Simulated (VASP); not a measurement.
# Quasiparticle energies of TiO2 (Rutile) in VASP

Aim: the quasiparticle gap of TiO2 (Rutile), and what it costs to get it. The cell is of the rutile type, one of the forms listed for this formula. The start is a cell from a database of measured crystal structures.

Method: PBE, no spin polarisation; plane waves and PAW (Ti_sv_GW, O_GW), in the first sound run; inputs show where later runs differ, in VASP 6.6.1.

Most raw output is cut from this account.

### 1. Set-up

Symmetry: P4_2/mnm, No. 136, tetragonal system. The conventional cell has a = 4.592 Å, b = 4.592 Å, c = 2.957 Å, α = 90.00°, β = 90.00°, γ = 90.00°. Nearest to Ti lie 6 O at 1.95 to 1.98 Å. O has 3 Ti at 1.95 to 1.98 Å nearest. Farther neighbours and most contacts between anions are not listed.

### 2. Empty bands

ALGO = Exact makes the empty bands from the converged ground state in one step. LOPTICS writes the k-derivatives of the orbitals (WAVEDER), which give the long-wavelength limit of the screening.

INCAR reads:

```
SYSTEM = TiO2
PREC = Accurate
ENCUT = 440
ISMEAR = 0
SIGMA = 0.01
LREAL = .FALSE.
GGA = PE
NBANDS = 64
LASPH = .TRUE.
ALGO = Exact
NELM = 1
LWAVE = .TRUE.
LCHARG = .FALSE.
LOPTICS = .TRUE.
NEDOS = 1000
CSHIFT = 0.1
```

POSCAR reads:

```
TiO2
1.0
    4.5922000000      0.0000000000      0.0000000000
    0.0000000000      4.5922000000      0.0000000000
    0.0000000000      0.0000000000      2.9574000000
Ti O
2 4
Direct
    0.5000000000      0.5000000000      0.5000000000
    0.0000000000      0.0000000000      0.0000000000
    0.8049600000      0.1950400000      0.5000000000
    0.6950400000      0.6950400000      0.0000000000
    0.1950400000      0.8049600000      0.5000000000
    0.3049600000      0.3049600000      0.0000000000
```

KPOINTS reads:

```
Automatic mesh
0
Gamma
4 4 4
0 0 0
```

PAW data sets: Ti_sv_GW and O_GW (PBE family, release 64).

The run is started by

```sh
mpirun -np 8 vasp_std
```

Run time: 38 s. Hardware: 8 MPI ranks of AMD EPYC 7R43, shared host; peak memory 1.7 GiB.

The gap is read on the k-mesh alone, so it is an upper bound where the band edges lie off the mesh.

A gap read on the k-mesh alone can miss the band edges.

This step gave:

| Quantity | Value |
| --- | --- |
| gap on the k-mesh | 1.880 eV |
| least direct gap on the k-mesh | 1.880 eV |

WAVECAR now holds 64 bands for 48 electrons. Its independent-particle dielectric tensor has xx, yy, zz = 7.6, 7.6, 9.4 on this mesh, which isn't tested for convergence in mesh or bands and lacks local fields.

### 3. G0W0, bands in the sums 64

This step: G0W0 on PBE, no spin polarisation; plane waves and PAW (Ti_sv_GW, O_GW) (VASP 6.6.1).

G0W0 keeps orbitals and screening fixed and shifts each of the lowest NBANDSGW levels once.

INCAR reads:

```
SYSTEM = TiO2
PREC = Accurate
ENCUT = 440
ISMEAR = 0
SIGMA = 0.01
LREAL = .FALSE.
GGA = PE
NBANDS = 64
LASPH = .TRUE.
ALGO = EVGW0
NELMGW = 1
ENCUTGW = 200
NOMEGA = 64
PRECFOCK = Fast
NBANDSGW = 32
LWAVE = .FALSE.
LCHARG = .FALSE.
```

POSCAR is that of step 2.

KPOINTS is that of step 2.

The run is started by

```sh
mpirun -np 8 vasp_std
```

Run time: 6.5 min. Hardware: 8 MPI ranks; peak memory 2.8 GiB.

This step gave:

```
quasiparticle gap on the mesh                 : 3.486 eV
smallest direct quasiparticle gap on the mesh : 3.574 eV
gap of the starting orbitals on the mesh      : 1.880 eV
```

GW takes the gap from 1.880 to 3.486 eV. The value holds for 64 bands, ENCUTGW = 200 eV and this mesh, and isn't shown to be converged in them.

### 4. Empty bands

This step: PBE, no spin polarisation; plane waves and PAW (Ti_sv_GW, O_GW) (VASP 6.6.1).

The empty bands are made again, for the run that follows.

INCAR reads:

```
SYSTEM = TiO2
PREC = Accurate
ENCUT = 440
ISMEAR = 0
SIGMA = 0.01
LREAL = .FALSE.
GGA = PE
NBANDS = 96
LASPH = .TRUE.
ALGO = Exact
NELM = 1
LWAVE = .TRUE.
LCHARG = .FALSE.
LOPTICS = .TRUE.
NEDOS = 1000
CSHIFT = 0.1
```

POSCAR is that of step 3.

KPOINTS is that of step 3.

The run is started by

```sh
mpirun -np 8 vasp_std
```

Elapsed: 36 s, on 8 MPI ranks; peak memory 1.6 GiB.

WAVECAR now holds 96 bands for 48 electrons.

### 5. G0W0, bands in the sums 96

This step: G0W0 on PBE, no spin polarisation; plane waves and PAW (Ti_sv_GW, O_GW) (VASP 6.6.1).

The sums now run over 96 bands at the same response cutoff.

INCAR reads:

```
SYSTEM = TiO2
PREC = Accurate
ENCUT = 440
ISMEAR = 0
SIGMA = 0.01
LREAL = .FALSE.
GGA = PE
NBANDS = 96
LASPH = .TRUE.
ALGO = EVGW0
NELMGW = 1
ENCUTGW = 200
NOMEGA = 64
PRECFOCK = Fast
NBANDSGW = 32
LWAVE = .FALSE.
LCHARG = .FALSE.
```

POSCAR is that of step 4.

KPOINTS is that of step 4.

The run is started by

```sh
mpirun -np 8 vasp_std
```

The job ended after 8.4 min (8 MPI ranks; peak memory 2.9 GiB; 54 min of CPU time).

The gap is now 3.463 eV, -24 meV against the GW run before.

### 6. Empty bands

This step: PBE, no spin polarisation; plane waves and PAW (Ti_sv_GW, O_GW) (VASP 6.6.1).

INCAR reads:

```
SYSTEM = TiO2
PREC = Accurate
ENCUT = 440
ISMEAR = 0
SIGMA = 0.01
LREAL = .FALSE.
GGA = PE
NBANDS = 128
LASPH = .TRUE.
ALGO = Exact
NELM = 1
LWAVE = .TRUE.
LCHARG = .FALSE.
LOPTICS = .TRUE.
NEDOS = 1000
CSHIFT = 0.1
```

POSCAR is that of step 5.

KPOINTS is that of step 5.

The run is started by

```sh
mpirun -np 8 vasp_std
```

Wall time 40 s (8 MPI ranks); peak memory 1.7 GiB.

WAVECAR now holds 128 bands for 48 electrons.

### 7. G0W0, bands in the sums 128

This step: G0W0 on PBE, no spin polarisation; plane waves and PAW (Ti_sv_GW, O_GW) (VASP 6.6.1).

The sums now run over 128 bands at the same response cutoff.

INCAR reads:

```
SYSTEM = TiO2
PREC = Accurate
ENCUT = 440
ISMEAR = 0
SIGMA = 0.01
LREAL = .FALSE.
GGA = PE
NBANDS = 128
LASPH = .TRUE.
ALGO = EVGW0
NELMGW = 1
ENCUTGW = 200
NOMEGA = 64
PRECFOCK = Fast
NBANDSGW = 32
LWAVE = .FALSE.
LCHARG = .FALSE.
```

POSCAR is that of step 6.

KPOINTS is that of step 6.

The run is started by

```sh
mpirun -np 8 vasp_std
```

Elapsed: 9 min, on 8 MPI ranks; peak memory 2.9 GiB.

The gap is now 3.423 eV, -39 meV against the GW run before.

### 8. Empty bands

This step: PBE, no spin polarisation; plane waves and PAW (Ti_sv_GW, O_GW) (VASP 6.6.1).

INCAR reads:

```
SYSTEM = TiO2
PREC = Accurate
ENCUT = 440
ISMEAR = 0
SIGMA = 0.01
LREAL = .FALSE.
GGA = PE
NBANDS = 168
LASPH = .TRUE.
ALGO = Exact
NELM = 1
LWAVE = .TRUE.
LCHARG = .FALSE.
LOPTICS = .TRUE.
NEDOS = 1000
CSHIFT = 0.1
```

POSCAR is that of step 7.

KPOINTS is that of step 7.

The run is started by

```sh
mpirun -np 8 vasp_std
```

It took 27 s on 8 MPI ranks; peak memory 1.8 GiB.

WAVECAR now holds 168 bands for 48 electrons.

### 9. G0W0, bands in the sums 168

This step: G0W0 on PBE, no spin polarisation; plane waves and PAW (Ti_sv_GW, O_GW) (VASP 6.6.1).

The sums now run over 168 bands at the same response cutoff.

INCAR reads:

```
SYSTEM = TiO2
PREC = Accurate
ENCUT = 440
ISMEAR = 0
SIGMA = 0.01
LREAL = .FALSE.
GGA = PE
NBANDS = 168
LASPH = .TRUE.
ALGO = EVGW0
NELMGW = 1
ENCUTGW = 200
NOMEGA = 64
PRECFOCK = Fast
NBANDSGW = 32
LWAVE = .FALSE.
LCHARG = .FALSE.
```

POSCAR is that of step 8.

KPOINTS is that of step 8.

The run is started by

```sh
mpirun -np 8 vasp_std
```

Elapsed: 6.5 min, on 8 MPI ranks; peak memory 3.1 GiB; 52 min of CPU time.

The gap is now 3.398 eV, -26 meV against the GW run before.

### 10. Empty bands

This step: PBE, no spin polarisation; plane waves and PAW (Ti_sv_GW, O_GW) (VASP 6.6.1).

INCAR reads:

```
SYSTEM = TiO2
PREC = Accurate
ENCUT = 440
ISMEAR = 0
SIGMA = 0.01
LREAL = .FALSE.
GGA = PE
NBANDS = 216
LASPH = .TRUE.
ALGO = Exact
NELM = 1
LWAVE = .TRUE.
LCHARG = .FALSE.
LOPTICS = .TRUE.
NEDOS = 1000
CSHIFT = 0.1
```

POSCAR is that of step 9.

KPOINTS is that of step 9.

The run is started by

```sh
mpirun -np 8 vasp_std
```

Elapsed: 19 s, on 8 MPI ranks; peak memory 1.7 GiB.

WAVECAR now holds 216 bands for 48 electrons.

### 11. G0W0, bands in the sums 216

This step: G0W0 on PBE, no spin polarisation; plane waves and PAW (Ti_sv_GW, O_GW) (VASP 6.6.1).

The sums now run over 216 bands at the same response cutoff.

INCAR reads:

```
SYSTEM = TiO2
PREC = Accurate
ENCUT = 440
ISMEAR = 0
SIGMA = 0.01
LREAL = .FALSE.
GGA = PE
NBANDS = 216
LASPH = .TRUE.
ALGO = EVGW0
NELMGW = 1
ENCUTGW = 200
NOMEGA = 64
PRECFOCK = Fast
NBANDSGW = 32
LWAVE = .FALSE.
LCHARG = .FALSE.
```

POSCAR is that of step 10.

KPOINTS is that of step 10.

The run is started by

```sh
mpirun -np 8 vasp_std
```

It took 6.6 min on 8 MPI ranks; peak memory 3.2 GiB.

The gap is now 3.369 eV, -29 meV against the GW run before.

### 12. Empty bands

This step: PBE, no spin polarisation; plane waves and PAW (Ti_sv_GW, O_GW) (VASP 6.6.1).

INCAR reads:

```
SYSTEM = TiO2
PREC = Accurate
ENCUT = 440
ISMEAR = 0
SIGMA = 0.01
LREAL = .FALSE.
GGA = PE
NBANDS = 272
LASPH = .TRUE.
ALGO = Exact
NELM = 1
LWAVE = .TRUE.
LCHARG = .FALSE.
LOPTICS = .TRUE.
NEDOS = 1000
CSHIFT = 0.1
```

POSCAR is that of step 11.

KPOINTS is that of step 11.

The run is started by

```sh
mpirun -np 8 vasp_std
```

Wall time 19 s (8 MPI ranks); peak memory 1.8 GiB; 2.4 min of CPU time.

WAVECAR now holds 272 bands for 48 electrons.

### 13. G0W0, bands in the sums 272

This step: G0W0 on PBE, no spin polarisation; plane waves and PAW (Ti_sv_GW, O_GW) (VASP 6.6.1).

The sums now run over 272 bands at the same response cutoff.

INCAR reads:

```
SYSTEM = TiO2
PREC = Accurate
ENCUT = 440
ISMEAR = 0
SIGMA = 0.01
LREAL = .FALSE.
GGA = PE
NBANDS = 272
LASPH = .TRUE.
ALGO = EVGW0
NELMGW = 1
ENCUTGW = 200
NOMEGA = 64
PRECFOCK = Fast
NBANDSGW = 32
LWAVE = .FALSE.
LCHARG = .FALSE.
```

POSCAR is that of step 12.

KPOINTS is that of step 12.

The run is started by

```sh
mpirun -np 8 vasp_std
```

Elapsed: 11 min, on 8 MPI ranks; peak memory 3.4 GiB.

The gap is now 3.345 eV, -24 meV against the GW run before.

### 14. Empty bands

This step: PBE, no spin polarisation; plane waves and PAW (Ti_sv_GW, O_GW) (VASP 6.6.1).

INCAR reads:

```
SYSTEM = TiO2
PREC = Accurate
ENCUT = 440
ISMEAR = 0
SIGMA = 0.01
LREAL = .FALSE.
GGA = PE
NBANDS = 336
LASPH = .TRUE.
ALGO = Exact
NELM = 1
LWAVE = .TRUE.
LCHARG = .FALSE.
LOPTICS = .TRUE.
NEDOS = 1000
CSHIFT = 0.1
```

POSCAR is that of step 13.

KPOINTS is that of step 13.

The run is started by

```sh
mpirun -np 8 vasp_std
```

Wall time 39 s (8 MPI ranks); peak memory 1.8 GiB.

WAVECAR now holds 336 bands for 48 electrons.

### 15. G0W0, bands in the sums 336

This step: G0W0 on PBE, no spin polarisation; plane waves and PAW (Ti_sv_GW, O_GW) (VASP 6.6.1).

The sums now run over 336 bands at the same response cutoff.

INCAR reads:

```
SYSTEM = TiO2
PREC = Accurate
ENCUT = 440
ISMEAR = 0
SIGMA = 0.01
LREAL = .FALSE.
GGA = PE
NBANDS = 336
LASPH = .TRUE.
ALGO = EVGW0
NELMGW = 1
ENCUTGW = 200
NOMEGA = 64
PRECFOCK = Fast
NBANDSGW = 32
LWAVE = .FALSE.
LCHARG = .FALSE.
```

POSCAR is that of step 14.

KPOINTS is that of step 14.

The run is started by

```sh
mpirun -np 8 vasp_std
```

Elapsed: 21 min, on 8 MPI ranks; peak memory 3.5 GiB; 2.2 h of CPU time.

The gap is now 3.329 eV, -16 meV against the GW run before.

### 16. Empty bands

This step: PBE, no spin polarisation; plane waves and PAW (Ti_sv_GW, O_GW) (VASP 6.6.1).

INCAR reads:

```
SYSTEM = TiO2
PREC = Accurate
ENCUT = 440
ISMEAR = 0
SIGMA = 0.01
LREAL = .FALSE.
GGA = PE
NBANDS = 408
LASPH = .TRUE.
ALGO = Exact
NELM = 1
LWAVE = .TRUE.
LCHARG = .FALSE.
LOPTICS = .TRUE.
NEDOS = 1000
CSHIFT = 0.1
```

POSCAR is that of step 15.

KPOINTS is that of step 15.

The run is started by

```sh
mpirun -np 8 vasp_std
```

The job ended after 41 s (8 MPI ranks; peak memory 1.8 GiB; 4.3 min of CPU time).

WAVECAR now holds 408 bands for 48 electrons.

### 17. G0W0, bands in the sums 408

This step: G0W0 on PBE, no spin polarisation; plane waves and PAW (Ti_sv_GW, O_GW) (VASP 6.6.1).

The sums now run over 408 bands at the same response cutoff.

INCAR reads:

```
SYSTEM = TiO2
PREC = Accurate
ENCUT = 440
ISMEAR = 0
SIGMA = 0.01
LREAL = .FALSE.
GGA = PE
NBANDS = 408
LASPH = .TRUE.
ALGO = EVGW0
NELMGW = 1
ENCUTGW = 200
NOMEGA = 64
PRECFOCK = Fast
NBANDSGW = 32
LWAVE = .FALSE.
LCHARG = .FALSE.
```

POSCAR is that of step 16.

KPOINTS is that of step 16.

The run is started by

```sh
mpirun -np 8 vasp_std
```

Run time: 20 min. Hardware: 8 MPI ranks; peak memory 3.6 GiB; 2.1 h of CPU time.

The gap is now 3.317 eV, -12 meV against the GW run before.

### 18. Summary

This step: GW series: G0W0 on PBE; plane waves and PAW (VASP 6.6.1).

This step runs nothing: it gathers the runs above.

G0W0 on a 4x4x4 mesh; cost is wall time times ranks on a shared host, with the step that makes the empty bands but not the self-consistent start. G0W0 series:

```tsv
bands in the sums	quasiparticle gap (eV)	direct quasiparticle gap (eV)	cost (core minutes)
64	3.486	3.574	57.08
96	3.463	3.532	71.88
128	3.424	3.506	77.48
168	3.398	3.466	55.48
216	3.369	3.437	55.56
272	3.345	3.408	92.95
336	3.329	3.391	170.7
408	3.317	3.377	163.5
```

### 19. Results

```
G0W0 on PBE, 408 bands, ENCUTGW 200 eV, NOMEGA 64, mesh 4×4×4 : 1.880 → 3.317 eV
G0W0 on PBE, 64 bands, ENCUTGW 200 eV, NOMEGA 64, mesh 4×4×4  : 1.880 → 3.486 eV
```

What this shows: G0W0 gives a quasiparticle gap of 3.317 eV on the mesh, 1.44 eV over the PBE gap on the same mesh. The steps of the series move the gap by -24, -39, -26, -29, -24, -16, -12 meV; the last costs 0.96 times the one before. The last step lies within a tolerance of 30 meV, picked for this account, and the last two together move the gap by -28 meV. Response cutoff and mesh weren't varied, so the series can only reach this cutoff's value, and band edges off the mesh aren't seen. Not tabulated here, as repeats of values shown or as unfit to read for their mesh, reference level or band range: eps2 curves (empty bands); eps1 curves and static values (empty bands); gaps (empty bands).

### A fault in the set-up: too few frequencies

One setting of the run of step 3 needs a second look, although the log doesn't warn of it: the frequency grid. The input set NOMEGA = 64 and nothing else about the grid, which reaches 412 eV with a spacing of 0.75 eV near 10 eV. Unless CSHIFT is set, fewer frequencies also mean a wider broadening of the response, and a wide broadening shifts the quasiparticle levels.

The cure is more frequencies, with the end of the grid's dense part (OMEGAMAX) set by hand. CSHIFT is fixed as well, or the broadening would change with every grid. After a fresh ground state and empty bands, the GW step runs with these changes:

```diff
-NOMEGA = 64
+NOMEGA = 384
+MAXMEM = 1400
+OMEGAMAX = 30
+CSHIFT = 0.2
```

MAXMEM only caps each rank's memory. All runs of the test:

| run | NOMEGA | OMEGAMAX (eV) | CSHIFT (eV) | spacing near 10 eV (eV) | gap (eV) | wall time |
| --- | --- | --- | --- | --- | --- | --- |
| first run | 64 | default | default | 0.75 | 3.486 | 6.5 min |
| the same again | 64 | default | default | 0.75 | 3.487 | 2.4 min |
| test | 192 | 30 | 0.4 | 0.31 | 3.364 | 4.1 min |
| test | 192 | 30 | 0.2 | 0.31 | 3.346 | 3.8 min |
| rerun | 384 | 30 | 0.2 | 0.15 | 3.333 | 5.9 min |
| test | 384 | 30 | 0.1 | 0.15 | 3.302 | 5.4 min |

Doubling the grid from 192 to 384 points moves the gap by 13 meV. Halving the broadening from 0.4 to 0.2 eV moves it by 19 meV, and halving it again by 30 meV. So the frequency integration is still uncertain by about 0.08 eV. Differences are taken before rounding. The first run was on 8 MPI ranks of AMD EPYC 7R43 (Zen 3), shared host. The new runs used another build of VASP 6.6.1, on 16 MPI ranks of AMD EPYC (Zen 3) in a virtual machine, shared host.

Each of these GW runs was repeated in this way:

| run | first gap (eV) | rerun (eV) | change (eV) | direct gap (eV) | NOMEGA | last doubling (eV) | wall time, on various hosts |
| --- | --- | --- | --- | --- | --- | --- | --- |
| G0W0 on PBE, 64 bands (step 3) | 3.486 | 3.333 | -0.154 | 3.574 → 3.444 | 64 → 384 | -0.013 | 6.5 min (8 ranks) → 5.9 min (16 ranks) |
| G0W0 on PBE, 96 bands (step 5) | 3.463 | 3.310 | -0.153 | 3.532 → 3.397 | 64 → 384 | -0.013 | 8.4 min (8 ranks) → 6.8 min (16 ranks) |
| G0W0 on PBE, 128 bands (step 7) | 3.423 | 3.273 | -0.150 | 3.506 → 3.372 | 64 → 384 | +0.012 | 9 min (8 ranks) → 6.9 min (16 ranks) |
| G0W0 on PBE, 168 bands (step 9) | 3.398 | 3.252 | -0.146 | 3.466 → 3.321 | 64 → 768 | +0.001 | 6.5 min (8 ranks) → 16 min (14 ranks) |
| G0W0 on PBE, 216 bands (step 11) | 3.369 | 3.222 | -0.147 | 3.437 → 3.291 | 64 → 768 | -0.004 | 6.6 min (8 ranks) → 19 min (12 ranks) |
| G0W0 on PBE, 272 bands (step 13) | 3.345 | 3.200 | -0.144 | 3.408 → 3.265 | 64 → 768 | -0.005 | 11 min (8 ranks) → 13 min (16 ranks) |
| G0W0 on PBE, 336 bands (step 15) | 3.329 | 3.186 | -0.143 | 3.391 → 3.250 | 64 → 768 | -0.008 | 21 min (8 ranks) → 22 min (16 ranks) |
| G0W0 on PBE, 408 bands (step 17) | 3.317 | 3.174 | -0.144 | 3.377 → 3.235 | 64 → 768 | -0.007 | 20 min (8 ranks) → 20 min (12 ranks) |

The coarse grids put every gap too high, by 0.14 to 0.15 eV. The reruns' values replace them. Differences between these gaps change by up to 0.011 eV. Anything else that rests on VASP's first quasiparticle levels still carries the first grid's error. Convergence in the bands, the response cutoff and the k mesh is a separate matter, which this test doesn't settle.

[Lines on the potential files, build, host, timing and source positions are cut from VASP's logs without a mark.]

[Logs are printed without paths, hosts, clocks, repeated set-up lines and the standing remarks that a program may print on its own settings, such as how far it seeks lower states.]

[Hosts, paths, dates, database ids (printed as entryN), source tags and the programs' standing remarks are cut or masked in the printed files.]

[Pressures printed for these runs are not shown converged in the cutoff: they can be off by several GPa and have the wrong sign.]
